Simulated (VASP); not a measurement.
# SrTiO3 (P4/mmm) in VASP: dielectric tensor with r2SCAN

Aim: the dielectric tensor of SrTiO3 with r2SCAN.

Program: VASP 6.6.1. These are calculated values, not measurements. Logs are shortened: lines on timing, memory, paths and dates and some standing lists are left out, and cuts for length are marked.

**1. The cell of the first run**

The structure is tetragonal, space group P4/mmm (No. 123). The conventional cell has a = 3.907 Å, b = 3.907 Å, c = 3.790 Å, α = 90.00°, β = 90.00°, γ = 90.00°. Sr (site symmetry 4/mmm) has 12 O at 2.72 to 2.76 Å and 8 Ti at 3.35 Å within 3.6 Å. Ti (site symmetry 4/mmm) has 6 O at 1.89 to 1.95 Å within 2.5 Å. Within 2.5 Å of O (site symmetry 4/mmm) lie 2 Ti at 1.89 Å. O (site symmetry mmm) has 2 Ti at 1.95 Å within 2.6 Å.

**2. Dielectric tensor, r2SCAN (uniaxial z strain -3.0%)**

INCAR reads:

```
SYSTEM = SrTiO3
ALGO = Normal ; EDIFF = 1E-8
ENCUT = 520 ; ISIF = 2
ISMEAR = 0 ; LASPH = .True.
LCALCEPS = .True. ; LCHARG = .False.
LMIXTAU = .True. ; LREAL = .False.
LWAVE = .False. ; METAGGA = R2SCAN
NELM = 100 ; PREC = Accurate
SIGMA = 0.01
```

KPOINTS reads:

```
k-points
0
Gamma
  6 6 6
  0 0 0
```

POSCAR reads:

```
SrTiO3
1.0
    3.9068515016      0.0000000000      0.0000000000
    0.0000000000      3.9068515016      0.0000000000
    0.0000000000      0.0000000000      3.7896459565
Sr Ti O
1 1 3
Direct
    0.0000000000      0.0000000000      0.0000000000
    0.5000000000      0.5000000000      0.5000000000
    0.5000000000      0.5000000000      0.0000000000
    0.5000000000      0.0000000000      0.5000000000
    0.0000000000      0.5000000000      0.5000000000
```

Potentials or basis: VASP PAW PBE potentials, release 64 (Sr_sv, Ti_sv, O).

On the command line:

```
$ cat potpaw_PBE.64/Sr_sv/POTCAR potpaw_PBE.64/Ti_sv/POTCAR potpaw_PBE.64/O/POTCAR > POTCAR
$ mpirun -np 1 vasp_std > vasp.out
```

OUTCAR:

```text
SYSTEM = SrTiO3
   EDIFF = 1E-8
   ENCUT = 520
   ISIF = 2
   ISMEAR = 0
   LASPH = .True.
   LREAL = .False.
   METAGGA = R2SCAN
   NELM = 100
   PREC = Accurate

 ion  position               nearest neighbor table
   1  0.000  0.000  0.000-   4 2.72   5 2.72   4 2.72   5 2.72   5 2.72   5 2.72   4 2.72   4 2.72
                             3 2.76   3 2.76   3 2.76   3 2.76   2 3.35   2 3.35   2 3.35   2 3.35
   2  0.500  0.500  0.500-   3 1.89   3 1.89   5 1.95   4 1.95   4 1.95   5 1.95   1 3.35   1 3.35
                             1 3.35   1 3.35   1 3.35   1 3.35   1 3.35   1 3.35
   3  0.500  0.500  0.000-   2 1.89   2 1.89   1 2.76   1 2.76   1 2.76   1 2.76
   4  0.500  0.000  0.500-   2 1.95   2 1.95   1 2.72   1 2.72   1 2.72   1 2.72
   5  0.000  0.500  0.500-   2 1.95   2 1.95   1 2.72   1 2.72   1 2.72   1 2.72

  LATTYP: Found a simple tetragonal cell.
 ALAT       =     3.9068515016
 C/A-ratio  =     0.9700000000

  Lattice vectors:

 A1 = (   3.9068515016,   0.0000000000,   0.0000000000)
 A2 = (   0.0000000000,   3.9068515016,   0.0000000000)
 A3 = (   0.0000000000,   0.0000000000,   3.7896459565)

Analysis of symmetry for initial positions (statically):
=====================================================================
 Subroutine PRICEL returns:
 Original cell was already a primitive cell.

 Routine SETGRP: Setting up the symmetry group for a
 simple tetragonal supercell.

 Subroutine GETGRP returns: Found 16 space group operations
 (whereof 16 operations were pure point group operations)
 out of a pool of 16 trial point group operations.

The static configuration has the point symmetry D_4h.

Analysis of symmetry for dynamics (positions and initial velocities):
=====================================================================
 Subroutine PRICEL returns:
 Original cell was already a primitive cell.

 Routine SETGRP: Setting up the symmetry group for a
 simple tetragonal supercell.

 Subroutine GETGRP returns: Found 16 space group operations
 (whereof 16 operations were pure point group operations)
 out of a pool of 16 trial point group operations.

The dynamic configuration has the point symmetry D_4h.

 Subroutine INISYM returns: Found 16 space group operations
 (whereof 16 operations are pure point group operations),
 and found     1 'primitive' translations

----------------------------------------------------------------------------------------

                                     Primitive cell

  volume of cell :      57.8432

  direct lattice vectors                    reciprocal lattice vectors
     3.906851502  0.000000000  0.000000000     0.255960586  0.000000000  0.000000000
     0.000000000  3.906851502  0.000000000     0.000000000  0.255960586  0.000000000
     0.000000000  0.000000000  3.789645956     0.000000000  0.000000000  0.263876893

  length of vectors
     3.906851502  3.906851502  3.789645956     0.255960586  0.255960586  0.263876893

  position of ions in fractional coordinates (direct lattice)
     0.000000000  0.000000000  0.000000000
     0.500000000  0.500000000  0.500000000
     0.500000000  0.500000000  0.000000000
     0.500000000  0.000000000  0.500000000
     0.000000000  0.500000000  0.500000000

  ion indices of the primitive-cell ions
   primitive index   ion index
                 1           1
                 2           2
                 3           3
                 4           4
                 5           5

----------------------------------------------------------------------------------------

 KPOINTS: k-points

Automatic generation of k-mesh.
 Grid dimensions read from file:
 generate k-points for:    6    6    6

 Generating k-lattice:

  Cartesian coordinates                     Fractional coordinates (reciprocal lattice)
     0.042660098  0.000000000  0.000000000     0.166666667  0.000000000  0.000000000
     0.000000000  0.042660098  0.000000000     0.000000000  0.166666667  0.000000000
     0.000000000  0.000000000  0.043979482     0.000000000  0.000000000  0.166666667

  Length of vectors
[... 54 lines left out ...]
   NELM   =    100;   NELMIN=  2; NELMDL= -5     # of ELM steps
   EDIFF  = 0.1E-07   stopping-criterion for ELM
   LREAL  =      F    real-space projection
   EDIFFG = 0.1E-06   stopping-criterion for IOM
   NSW    =      0    number of steps for IOM
   IBRION =     -1    ionic relax: 0-MD 1-quasi-New 2-CG
   NFREE  =      0    steps in history (QN), initial steepest desc. (CG)
   ISIF   =      2    stress and relaxation
   ISYM   =      2    0-nonsym 1-usesym 2-fastsym
   POTIM  = 0.5000    time-step for ionic-motion
   TEBEG  =    0.0;   TEEND  =   0.0 temperature during run
   PSTRESS=    0.0 pullay stress
   NELECT =      40.0000    total number of electrons
   NUPDOWN=      -1.0000    fix difference up-down
   EMIN   =  10.00;   EMAX   =-10.00  energy-range for DOS
   EFERMI =   0.00;   METHOD = LEGACY
   ISMEAR =     0;   SIGMA  =   0.01  broadening in eV -4-tet -1-fermi 0-gaus
   EFERMI_NEDOS =   21; number of points for ismear=-14 and -15
   IALGO  =     38    algorithm
   IMIX   =      4    mixing-type and parameters
     AMIX     =   0.40;   BMIX     =  1.00
     AMIX_MAG =   1.60;   BMIX_MAG =  1.00
  volume/ion in A,a.u.               =      11.57        78.07
  Fermi-wavevector in a.u.,A,eV,Ry     =   1.447696  2.735749 28.515409  2.095823
  Thomas-Fermi vector in A             =   2.565621
   LORBIT       =      0    0 simple, 1 ext, 2 COOP (PROOUT), +10 PAW based schemes
   METAGGA = R2SCAN    functional components
   LHFCALC =     F    Hartree Fock is set to
   AEXX    =    0.0000 exact exchange contribution
   IVDW    =     0    specifies the selected vdW correction
   LEPSILON=     F    determine dielectric tensor
   LRPA    =     F    only Hartree local field effects (RPA)
   LRPA       =     F
 non-spin polarized calculation
 Gauss-broadening in eV      SIGMA  =   0.01
  energy-cutoff  :      520.00
  volume of cell :       57.84
 maximum number of plane-waves:      1580
 NGX is ok and might be reduce to    30

 Total electronic dipole moment: p[elc]=(     0.01438     0.00000     0.00000 ) |e| Angst

 Total electronic dipole moment: p[elc]=(     0.00000    -0.00000    -0.00000 ) |e| Angst

 number of electron      40.0000004 magnetization

 Free energy of the ion-electron system (eV)
  ---------------------------------------------------
  ext. energy  EPLUGINS =         0.00000000
  ---------------------------------------------------
  free energy    TOTEN  =       -63.24923371 eV

  energy without entropy =      -63.24923371  energy(sigma->0) =      -63.24923371

 E-fermi :   4.2985     XC(G=0): -12.1012

 val. band max:        4.1082269938   @ k =   0.5000   0.5000   0.5000
 cond. band min:   10000.0000000000   @ k =   0.0000   0.0000   0.0000
 fundamental gap:   9995.8917730062
 Fermi energy:         4.2985234615

 k-point     1 :       0.0000    0.0000    0.0000
  band No.  band energies     occupation
      1     -54.4445      2.00000
      2     -29.6917      2.00000
      3     -29.6910      2.00000
      4     -29.6518      2.00000
      5     -29.6518      2.00000
      6     -14.4560      2.00000
[... 637 lines left out ...]
     23   10000.0000      0.00000
     24   10000.0000      0.00000

 [... further k-points ...]

------------------------ aborting loop because EDIFF is reached ----------------------------------------

            Ionic dipole moment: p[ion]=(   -46.88222   -46.88222   -45.47575 ) |e| Angst

 Total electronic dipole moment: p[elc]=(     0.00000    -0.00000     0.01481 ) |e| Angst

 MACROSCOPIC STATIC DIELECTRIC TENSOR (including local field effects)
 ------------------------------------------------------
           5.498644    -0.000000     0.000000
           0.000000     5.498644     0.000000
           0.000000     0.000000     5.633730
 ------------------------------------------------------

 PIEZOELECTRIC TENSOR (including local field effects) (e Angst)
          XX          YY          ZZ          XY          YZ          ZX
  --------------------------------------------------------------------------------
  x     0.00000     0.00000     0.00000     0.00000     0.00000     0.00000
  y     0.00000     0.00000     0.00000     0.00000     0.00000     0.00000
  z     0.00000     0.00000     0.00000     0.00000     0.00000     0.00000

 PIEZOELECTRIC TENSOR (including local field effects) (C/m^2)
          XX          YY          ZZ          XY          YZ          ZX
  --------------------------------------------------------------------------------
  x     0.00000     0.00000     0.00000     0.00000     0.00000     0.00000
  y     0.00000     0.00000     0.00000     0.00000     0.00000     0.00000
  z     0.00000     0.00000     0.00000     0.00000     0.00000     0.00000

 BORN EFFECTIVE CHARGES (including local field effects) (in |e|, cummulative output)
 ---------------------------------------------------------------------------------
 ion    1
    1     2.51949     0.00000     0.00000
    2     0.00000     2.51949     0.00000
    3     0.00000     0.00000     2.51944
 ion    2
    1     6.88684     0.00000     0.00000
    2     0.00000     6.88684     0.00000
    3     0.00000     0.00000     7.41929
 ion    3
    1    -1.94393     0.00000     0.00000
    2     0.00000    -1.94393     0.00000
    3     0.00000     0.00000    -5.91780
 ion    4
    1    -2.01580     0.00000     0.00000
    2     0.00000    -5.44660     0.00000
    3     0.00000     0.00000    -2.01047
 ion    5
    1    -5.44660     0.00000     0.00000
    2     0.00000    -2.01580     0.00000
    3     0.00000     0.00000    -2.01047

  FORCE on cell =-STRESS in cart. coord.  units (eV):
  Direction    XX          YY          ZZ          XY          YZ          ZX
  --------------------------------------------------------------------------------------
  -------------------------------------------------------------------------------------
  Total        1.6108364      1.6108364      4.8967821      0.0000000      0.0000000      0.0000000
  in kB       44.6179466     44.6179466    135.6341089      0.0000000      0.0000000      0.0000000
  external PRESSURE =      74.9566674 kB  Pullay stress =       0.0000000 kB

 VOLUME and BASIS-vectors are now :
 -----------------------------------------------------------------------------
  energy-cutoff  :      520.00
  volume of cell :       57.84
      direct lattice vectors                 reciprocal lattice vectors
     3.906851502  0.000000000  0.000000000     0.255960586  0.000000000  0.000000000
     0.000000000  3.906851502  0.000000000     0.000000000  0.255960586  0.000000000
     0.000000000  0.000000000  3.789645956     0.000000000  0.000000000  0.263876893

 POSITION                                       TOTAL-FORCE (eV/Angst)
 -----------------------------------------------------------------------------------
      0.00000      0.00000      0.00000         0.000000      0.000000      0.000000
      1.95343      1.95343      1.89482         0.000000      0.000000      0.000000
      1.95343      1.95343      0.00000         0.000000      0.000000      0.000000
      1.95343      0.00000      1.89482         0.000000      0.000000      0.000000
      0.00000      1.95343      1.89482         0.000000      0.000000      0.000000
 -----------------------------------------------------------------------------------
    total drift:                                0.000000      0.000000     -0.000000

  FREE ENERGIE OF THE ION-ELECTRON SYSTEM (eV)
  ---------------------------------------------------
  free  energy   TOTEN  =       -63.2492337125 eV

  energy  without entropy=      -63.2492337125  energy(sigma->0) =      -63.24923371
```

Wall time 82 min (1 thread of Oxide Virtual Turin-like, shared host); peak memory 0.45 GiB.

What came out:

```yaml
Band_gap_on_the_k_mesh: 2.28 eV (least direct gap 2.65 eV)
Electronic_dielectric_tensor_diagonal: 5.50, 5.50, 5.63
Born_charges_mean_of_the_diagonal: Sr +2.52; Ti +7.06; O -3.27, -3.16 (equal values listed once) e
```

Electronic dielectric tensor:
```
5.50 0.00 0.00
0.00 5.50 0.00
0.00 0.00 5.63
```

Born effective charge tensors (e):
atom 1, Sr
```
2.52 0.00 0.00
0.00 2.52 0.00
0.00 0.00 2.52
```
atom 2, Ti
```
6.89 0.00 0.00
0.00 6.89 0.00
0.00 0.00 7.42
```
atom 3, O
```
-1.94  0.00  0.00
 0.00 -1.94  0.00
 0.00  0.00 -5.92
```
atom 4, O
```
-2.02  0.00  0.00
 0.00 -5.45  0.00
 0.00  0.00 -2.01
```
atom 5, O
```
-5.45  0.00  0.00
 0.00 -2.02  0.00
 0.00  0.00 -2.01
```

Dipole moments of the cell (e·Å, modulo the quantum; the electronic one includes what the last applied field induces): ionic -46.882, -46.882, -45.476; electronic 0.000, 0.000, 0.015

Caveat: the cell differs from its parent crystal (uniaxial z strain -3.0%); the PAW data sets were made with another functional, which shifts forces and pressure a little.

Where the log of VASP gives a gap of about 10000 eV, its empty bands hold a placeholder energy. The results here don't use that gap.

Checking the settings:

The output of the VASP run above holds a warning:

```
One or more components of EFIELD_PEAD are too large for comfort. In
all probability, you are too near to the onset of Zener tunneling.
Possible SOLUTIONS:
) Choose a smaller electric field.
) Use a less dense grid of k-points.
```

The finite field is too strong for this gap and k mesh. Near the onset of Zener tunnelling the polarised state is no longer stable, and the response needn't be linear. A weaker field also needs a tight EDIFF, as the signal shrinks with it.

So the calculation was run again with this line in the INCAR, all else as before:

```
EFIELD_PEAD = 0.002 0.002 0.002
```

The warning no longer appears.

|  | first run | second run |
| --- | --- | --- |
| electronic dielectric constant, mean of the diagonal | 5.54 | 5.47 |
| largest Born charge in size, mean of the diagonal (e) | 7.06 | 6.91 |

With the change the largest Born charge falls by 0.15 e and the dielectric constant falls by 0.07 (1.3 %). The weaker field's signal is nearer the noise of the electronic convergence, so the difference is a guide to the uncertainty rather than a correction.

Both runs used VASP 6.6.1, the later one in a build with local bug fixes that don't change this comparison. The second took 22 min on one core of an Intel Xeon 6975P-C, on a shared host.
